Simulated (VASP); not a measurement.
# BN (Fm-3m) in VASP: settings compared

The runs below take BN through dielectric tensor, with PBE, r2SCAN.

All numbers are computed with VASP 6.6.1; they aren't measurements. Logs are shortened: lines on timing, memory, paths and dates and some standing lists are left out, and cuts for length are marked.

## (1) The cell of the first run

The structure is cubic, space group Fm-3m (No. 225). Conventional cell: a = 3.492 Å, b = 3.492 Å, c = 3.492 Å, α = 90.00°, β = 90.00°, γ = 90.00°. Within 2.3 Å of B (site symmetry m-3m) lie 6 N at 1.75 Å. N (site symmetry m-3m) has 6 B at 1.75 Å within 2.3 Å.

## (2) Dielectric tensor, PBE

INCAR reads:

```
SYSTEM = BN
PREC = Accurate ; ENCUT = 520
EDIFF = 1E-8 ; ISMEAR = 0
SIGMA = 0.01 ; LREAL = .FALSE.
LASPH = .TRUE. ; NELM = 80
ALGO = Normal ; ISIF = 2
LWAVE = .FALSE. ; LCHARG = .FALSE.
GGA = PE ; LEPSILON = .TRUE.
```

KPOINTS reads:

```
Automatic mesh
0
G
  10 10 10
  0 0 0
```

POSCAR reads:

```
BN
1.0
    0.0000000000      1.7458259068      1.7458259068
    1.7458259068      0.0000000000      1.7458259068
    1.7458259068      1.7458259068      0.0000000000
B N
1 1
Direct
    0.0000000000      0.0000000000      0.0000000000
    0.5000000000      0.5000000000      0.5000000000
```

Potentials or basis: VASP PAW PBE potentials, release 64 (B, N).

Started as:

```console
> cat potpaw_PBE.64/B/POTCAR potpaw_PBE.64/N/POTCAR > POTCAR
> mpirun -np 1 vasp_std > vasp.out
```

OUTCAR:

```text
SYSTEM = BN
   PREC = Accurate
   ENCUT = 520
   EDIFF = 1E-8
   ISMEAR = 0
   LREAL = .FALSE.
   LASPH = .TRUE.
   NELM = 80
   ISIF = 2
   GGA = PE
   LEPSILON = .TRUE.

 ion  position               nearest neighbor table
   1  0.000  0.000  0.000-   2 1.75   2 1.75   2 1.75   2 1.75   2 1.75   2 1.75
   2  0.500  0.500  0.500-   1 1.75   1 1.75   1 1.75   1 1.75   1 1.75   1 1.75

  LATTYP: Found a face centered cubic cell.
 ALAT       =     3.4916518136

  Lattice vectors:

 A1 = (   0.0000000000,   1.7458259068,   1.7458259068)
 A2 = (   1.7458259068,   0.0000000000,   1.7458259068)
 A3 = (   1.7458259068,   1.7458259068,   0.0000000000)

Analysis of symmetry for initial positions (statically):
=====================================================================
 Subroutine PRICEL returns:
 Original cell was already a primitive cell.

 Routine SETGRP: Setting up the symmetry group for a
 face centered cubic supercell.

 Subroutine GETGRP returns: Found 48 space group operations
 (whereof 48 operations were pure point group operations)
 out of a pool of 48 trial point group operations.

The static configuration has the point symmetry O_h .

Analysis of symmetry for dynamics (positions and initial velocities):
=====================================================================
 Subroutine PRICEL returns:
 Original cell was already a primitive cell.

 Routine SETGRP: Setting up the symmetry group for a
 face centered cubic supercell.

 Subroutine GETGRP returns: Found 48 space group operations
 (whereof 48 operations were pure point group operations)
 out of a pool of 48 trial point group operations.

The dynamic configuration has the point symmetry O_h .

 Subroutine INISYM returns: Found 48 space group operations
 (whereof 48 operations are pure point group operations),
 and found     1 'primitive' translations

----------------------------------------------------------------------------------------

                                     Primitive cell

  volume of cell :      10.6422

  direct lattice vectors                    reciprocal lattice vectors
     0.000000000  1.745825907  1.745825907    -0.286397400  0.286397400  0.286397400
     1.745825907  0.000000000  1.745825907     0.286397400 -0.286397400  0.286397400
     1.745825907  1.745825907  0.000000000     0.286397400  0.286397400 -0.286397400

  length of vectors
     2.468970675  2.468970675  2.468970675     0.496054847  0.496054847  0.496054847

  position of ions in fractional coordinates (direct lattice)
     0.000000000  0.000000000  0.000000000
     0.500000000  0.500000000  0.500000000

  ion indices of the primitive-cell ions
   primitive index   ion index
                 1           1
                 2           2

----------------------------------------------------------------------------------------

 KPOINTS: Automatic mesh

Automatic generation of k-mesh.
 Grid dimensions read from file:
 generate k-points for:   10   10   10

 Generating k-lattice:

  Cartesian coordinates                     Fractional coordinates (reciprocal lattice)
    -0.028639740  0.028639740  0.028639740     0.100000000  0.000000000  0.000000000
     0.028639740 -0.028639740  0.028639740     0.000000000  0.100000000  0.000000000
     0.028639740  0.028639740 -0.028639740     0.000000000  0.000000000  0.100000000

  Length of vectors
     0.049605485  0.049605485  0.049605485

[... 75 lines left out ...]
  Fermi-wavevector in a.u.,A,eV,Ry     =   1.488540  2.812933 30.147134  2.215752
  Thomas-Fermi vector in A             =   2.601562
   LORBIT       =      0    0 simple, 1 ext, 2 COOP (PROOUT), +10 PAW based schemes
   GGA     = PE    functional components
   LHFCALC =     F    Hartree Fock is set to
   AEXX    =    0.0000 exact exchange contribution
   IVDW    =     0    specifies the selected vdW correction
   LEPSILON=     T    determine dielectric tensor
   LRPA    =     F    only Hartree local field effects (RPA)
 non-spin polarized calculation
 Gauss-broadening in eV      SIGMA  =   0.01
  energy-cutoff  :      520.00
  volume of cell :       10.64
 maximum number of plane-waves:       302
   NGX =  9   NGY =  9   NGZ =  9

--------------------------------------- Ionic step        1  -------------------------------------------

 number of electron       7.9999998 magnetization

 E-fermi :  10.4293     XC(G=0): -13.7603

 val. band max:       10.3130715999   @ k =  -0.2000   0.1000   0.0000
 cond. band min:      11.6528832827   @ k =   0.5000   0.5000   0.0000
 fundamental gap:      1.3398116829
 Fermi energy:        10.4292719198

 k-point     1 :       0.0000    0.0000    0.0000
  band No.  band energies     occupation
      1     -12.1046      2.00000
      2       9.5247      2.00000
      3       9.5247      2.00000
      4       9.5247      2.00000
      5      19.6291      0.00000
      6      22.4961      0.00000
      7      22.4961      0.00000
      8      22.4961      0.00000
[... 243 lines left out ...]
 k-point    24 :       0.4000    0.3000    0.0000
  band No.  band energies     occupation
      1      -7.4360      2.00000
      2       2.6710      2.00000
      3       5.1150      2.00000
      4       5.7241      2.00000
      5      12.8965      0.00000
      6      21.0651      0.00000
      7      23.5079      0.00000
      8      23.9689      0.00000

 [... further k-points ...]

  FORCE on cell =-STRESS in cart. coord.  units (eV):
  Direction    XX          YY          ZZ          XY          YZ          ZX
  --------------------------------------------------------------------------------------
  -------------------------------------------------------------------------------------
  Total        0.2566990      0.2566990      0.2566990     -0.0000000     -0.0000000      0.0000000
  in kB       38.6457747     38.6457747     38.6457747     -0.0000000     -0.0000000      0.0000000
  external PRESSURE =      38.6457747 kB  Pullay stress =       0.0000000 kB

 VOLUME and BASIS-vectors are now :
 -----------------------------------------------------------------------------
  energy-cutoff  :      520.00
  volume of cell :       10.64
      direct lattice vectors                 reciprocal lattice vectors
     0.000000000  1.745825907  1.745825907    -0.286397400  0.286397400  0.286397400
     1.745825907  0.000000000  1.745825907     0.286397400 -0.286397400  0.286397400
     1.745825907  1.745825907  0.000000000     0.286397400  0.286397400 -0.286397400

 POSITION                                       TOTAL-FORCE (eV/Angst)
 -----------------------------------------------------------------------------------
      0.00000      0.00000      0.00000         0.000000      0.000000      0.000000
      1.74583      1.74583      1.74583        -0.000000     -0.000000      0.000000
 -----------------------------------------------------------------------------------
    total drift:                               -0.000000     -0.000000     -0.000000

  FREE ENERGIE OF THE ION-ELECTRON SYSTEM (eV)
  ---------------------------------------------------
  free  energy   TOTEN  =       -13.9440231497 eV

  energy  without entropy=      -13.9440231497  energy(sigma->0) =      -13.94402315

 HEAD OF MICROSCOPIC STATIC DIELECTRIC TENSOR (INDEPENDENT PARTICLE, excluding Hartree and local field effects)
 ------------------------------------------------------
           9.025969    -0.000000     0.000000
           0.000000     9.025969     0.000000
           0.000000    -0.000000     9.025969
 ------------------------------------------------------

 Free energy of the ion-electron system (eV)
  ---------------------------------------------------
  ---------------------------------------------------
  free energy    TOTEN  =        -0.24063993 eV

  energy without entropy =       -0.24063993

------------------------ aborting loop because EDIFF is reached ----------------------------------------

--------------------------------------- Ionic step        2  -------------------------------------------

------------------------ aborting loop because EDIFF is reached ----------------------------------------

--------------------------------------- Ionic step        3  -------------------------------------------

 Free energy of the ion-electron system (eV)
  ---------------------------------------------------
  ---------------------------------------------------
  free energy    TOTEN  =        -0.24063992 eV

  energy without entropy =       -0.24063992

------------------------ aborting loop because EDIFF is reached ----------------------------------------

 PIEZOELECTRIC TENSOR FIELD DIRECTION 3  (e Angst)
 -----------------------------------------------------------------------------
     0.00006  0.00000  0.00000           ( -0.00001  0.00000  0.00000)
     0.00000  0.00006 -0.00000           (  0.00000 -0.00001  0.00000)
     0.00000 -0.00000 -0.00042           (  0.00000  0.00000 -0.00002)

 PIEZOELECTRIC TENSOR FIELD DIRECTION 3  (C/m^2)
 -----------------------------------------------------------------------------
     0.00010  0.00000  0.00000
     0.00000  0.00010 -0.00000
     0.00000 -0.00000 -0.00063

 MACROSCOPIC STATIC DIELECTRIC TENSOR (including local field effects in DFT)
 ------------------------------------------------------
           8.703059    -0.000000     0.000000
           0.000000     8.703059    -0.000000
          -0.000000     0.000000     8.703059
 ------------------------------------------------------

 PIEZOELECTRIC TENSOR (including local field effects)  for field in x, y, z        (e  Angst)
          XX          YY          ZZ          XY          YZ          ZX
  --------------------------------------------------------------------------------
  x     0.00000     0.00000     0.00000     0.00000     0.00000     0.00000
  y     0.00000     0.00000     0.00000     0.00000     0.00000     0.00000
  z     0.00000     0.00000     0.00000     0.00000     0.00000     0.00000

 PIEZOELECTRIC TENSOR (including local field effects)  for field in x, y, z        (C/m^2)
          XX          YY          ZZ          XY          YZ          ZX
  --------------------------------------------------------------------------------
  x     0.00000     0.00000     0.00000     0.00000     0.00000     0.00000
  y     0.00000     0.00000     0.00000     0.00000     0.00000     0.00000
  z     0.00000     0.00000     0.00000     0.00000     0.00000     0.00000

 BORN EFFECTIVE CHARGES (including local field effects) (in |e|, cummulative output)
 ---------------------------------------------------------------------------------
 ion    1
    1     3.88422     0.00000     0.00000
    2     0.00000     3.88422     0.00000
    3     0.00000     0.00000     3.88422
 ion    2
    1    -3.88422     0.00000     0.00000
    2     0.00000    -3.88422     0.00000
    3     0.00000     0.00000    -3.88422
```

Wall time 34 s (1 thread of Intel Xeon Platinum 8375C at 2.90GHz (Ice Lake), shared host); peak memory 0.14 GiB.

Results:

* Band gap on the k mesh: 1.34 eV (least direct gap 5.85 eV)
* Electronic dielectric tensor (diagonal): 8.70
* Born charges (mean of the diagonal): B +3.88; N -3.88 e

Levels at points of the mesh, in eV from the valence-band top:
```csv
k point,band 2,band 3,band 4,band 5,band 6,band 7
"(0.00, 0.00, 0.00)",-0.79,-0.79,-0.79,9.32,12.18,12.18
"(0.50, 0.00, 0.00)",-12.50,-0.55,-0.55,5.30,5.30,7.36
"(0.50, 0.50, 0.00)",-11.81,-5.55,-5.55,1.34,8.92,14.74
```

Electronic dielectric tensor:
```
8.70 0.00 0.00
0.00 8.70 0.00
0.00 0.00 8.70
```

Born effective charge tensors (e):
atom 1, B
```
3.88 0.00 0.00
0.00 3.88 0.00
0.00 0.00 3.88
```
atom 2, N
```
-3.88  0.00  0.00
 0.00 -3.88  0.00
 0.00  0.00 -3.88
```

A k mesh can miss the band edges.

## (3) Dielectric tensor, r2SCAN

INCAR reads:

```
SYSTEM = BN
  ALGO = Normal
  EDIFF = 1E-8
  ENCUT = 520
  ISIF = 2
  ISMEAR = 0
  LASPH = .TRUE.
  LCALCEPS = .TRUE.
  LCHARG = .FALSE.
  LMIXTAU = .TRUE.
  LREAL = .FALSE.
  LWAVE = .FALSE.
  METAGGA = R2SCAN
  NELM = 80
  PREC = Accurate
  SIGMA = 0.01
```

KPOINTS reads:

```
k-points
0
G
  10 10 10
  0 0 0
```

POSCAR is that of step 2.

Potentials or basis: VASP PAW PBE potentials, release 64 (B, N).

Started as:

```console
> cat potpaw_PBE.64/B/POTCAR potpaw_PBE.64/N/POTCAR > POTCAR
> mpirun -np 1 vasp_std > vasp.out
```

OUTCAR:

```text
SYSTEM = BN
   EDIFF = 1E-8
   ENCUT = 520
   ISIF = 2
   ISMEAR = 0
   LASPH = .TRUE.
   LREAL = .FALSE.
   METAGGA = R2SCAN
   NELM = 80
   PREC = Accurate

 ion  position               nearest neighbor table
   1  0.000  0.000  0.000-   2 1.75   2 1.75   2 1.75   2 1.75   2 1.75   2 1.75
   2  0.500  0.500  0.500-   1 1.75   1 1.75   1 1.75   1 1.75   1 1.75   1 1.75

  LATTYP: Found a face centered cubic cell.
 ALAT       =     3.4916518136

  Lattice vectors:

 A1 = (   0.0000000000,   1.7458259068,   1.7458259068)
 A2 = (   1.7458259068,   0.0000000000,   1.7458259068)
 A3 = (   1.7458259068,   1.7458259068,   0.0000000000)

Analysis of symmetry for initial positions (statically):
=====================================================================
 Subroutine PRICEL returns:
 Original cell was already a primitive cell.

 Routine SETGRP: Setting up the symmetry group for a
 face centered cubic supercell.

[... 462 lines left out ...]
  z     0.00000     0.00000     0.00000     0.00000     0.00000     0.00000

 PIEZOELECTRIC TENSOR (including local field effects) (C/m^2)
          XX          YY          ZZ          XY          YZ          ZX
  --------------------------------------------------------------------------------
  x     0.00000     0.00000     0.00000     0.00000     0.00000     0.00000
  y     0.00000     0.00000     0.00000     0.00000     0.00000     0.00000
  z     0.00000     0.00000     0.00000     0.00000     0.00000     0.00000

 BORN EFFECTIVE CHARGES (including local field effects) (in |e|, cummulative output)
 ---------------------------------------------------------------------------------
 ion    1
    1     3.89782     0.00000     0.00000
    2    -0.00000     3.89782     0.00000
    3     0.00000     0.00000     3.89782
 ion    2
    1    -3.89782    -0.00000    -0.00000
    2     0.00000    -3.89782     0.00000
    3    -0.00000    -0.00000    -3.89782

  FORCE on cell =-STRESS in cart. coord.  units (eV):
  Direction    XX          YY          ZZ          XY          YZ          ZX
  --------------------------------------------------------------------------------------
  -------------------------------------------------------------------------------------
  Total        0.0312394      0.0312394      0.0312394     -0.0000000     -0.0000000      0.0000000
  in kB        4.7030663      4.7030663      4.7030663     -0.0000000     -0.0000000      0.0000000
  external PRESSURE =       4.7030663 kB  Pullay stress =       0.0000000 kB

 VOLUME and BASIS-vectors are now :
 -----------------------------------------------------------------------------
  energy-cutoff  :      520.00
  volume of cell :       10.64
      direct lattice vectors                 reciprocal lattice vectors
     0.000000000  1.745825907  1.745825907    -0.286397400  0.286397400  0.286397400
     1.745825907  0.000000000  1.745825907     0.286397400 -0.286397400  0.286397400
     1.745825907  1.745825907  0.000000000     0.286397400  0.286397400 -0.286397400

 POSITION                                       TOTAL-FORCE (eV/Angst)
 -----------------------------------------------------------------------------------
      0.00000      0.00000      0.00000         0.000000      0.000000      0.000000
      1.74583      1.74583      1.74583        -0.000000     -0.000000      0.000000
 -----------------------------------------------------------------------------------
    total drift:                               -0.000000     -0.000000     -0.000000

  FREE ENERGIE OF THE ION-ELECTRON SYSTEM (eV)
  ---------------------------------------------------
  free  energy   TOTEN  =       -15.4293240101 eV

  energy  without entropy=      -15.4293240101  energy(sigma->0) =      -15.42932401
```

Wall time 17 min (1 thread of Intel Xeon Platinum 8375C at 2.90GHz (Ice Lake), shared host); peak memory 0.22 GiB.

Results:

- Band gap on the k mesh: 1.47 eV (least direct gap 6.51 eV)
- Electronic dielectric tensor (diagonal): 8.06
- Born charges (mean of the diagonal): B +3.90; N -3.90 e

Electronic dielectric tensor:
```
8.06 0.00 0.00
0.00 8.06 0.00
0.00 0.00 8.06
```

Born effective charge tensors (e):
atom 1, B
```
3.90 0.00 0.00
0.00 3.90 0.00
0.00 0.00 3.90
```
atom 2, N
```
-3.90  0.00  0.00
 0.00 -3.90  0.00
 0.00  0.00 -3.90
```

Dipole moments of the cell (e·Å, modulo the quantum; the electronic one includes what the last applied field induces): ionic -8.729, -8.729, -8.729; electronic 0.000, 0.000, 0.004

Caveat: the PAW data sets were made with another functional, which shifts forces and pressure a little.

Refining the calculation:

There is a warning in the output of one of the VASP runs behind these results (BN, r2SCAN, 10×10×10 mesh):

```
One or more components of EFIELD_PEAD are too large for comfort. In
all probability, you are too near to the onset of Zener tunneling.
Possible SOLUTIONS:
) Choose a smaller electric field.
) Use a less dense grid of k-points.
```

The finite field is too strong for this gap and k mesh. Near the onset of Zener tunnelling the polarised state is no longer stable, and the response needn't be linear. A weaker field also needs a tight EDIFF, as the signal shrinks with it.

The run was repeated with this line in the INCAR, and nothing else changed:

```
EFIELD_PEAD = 0.002 0.002 0.002
```

The warning no longer appears.

|  | first run | second run |
| --- | --- | --- |
| electronic dielectric constant, mean of the diagonal | 8.06 | 7.94 |
| largest Born charge in size, mean of the diagonal (e) | 3.90 | 3.80 |

With the change the largest Born charge falls by 0.10 e and the dielectric constant falls by 0.12 (1.5 %). The weaker field's signal is nearer the noise of the electronic convergence, so the difference is a guide to the uncertainty rather than a correction.

Both runs used VASP 6.6.1, the later one in a build with local bug fixes that don't change this comparison. The second took 5.2 min on one core of an Intel Xeon 6975P-C, on a shared host.
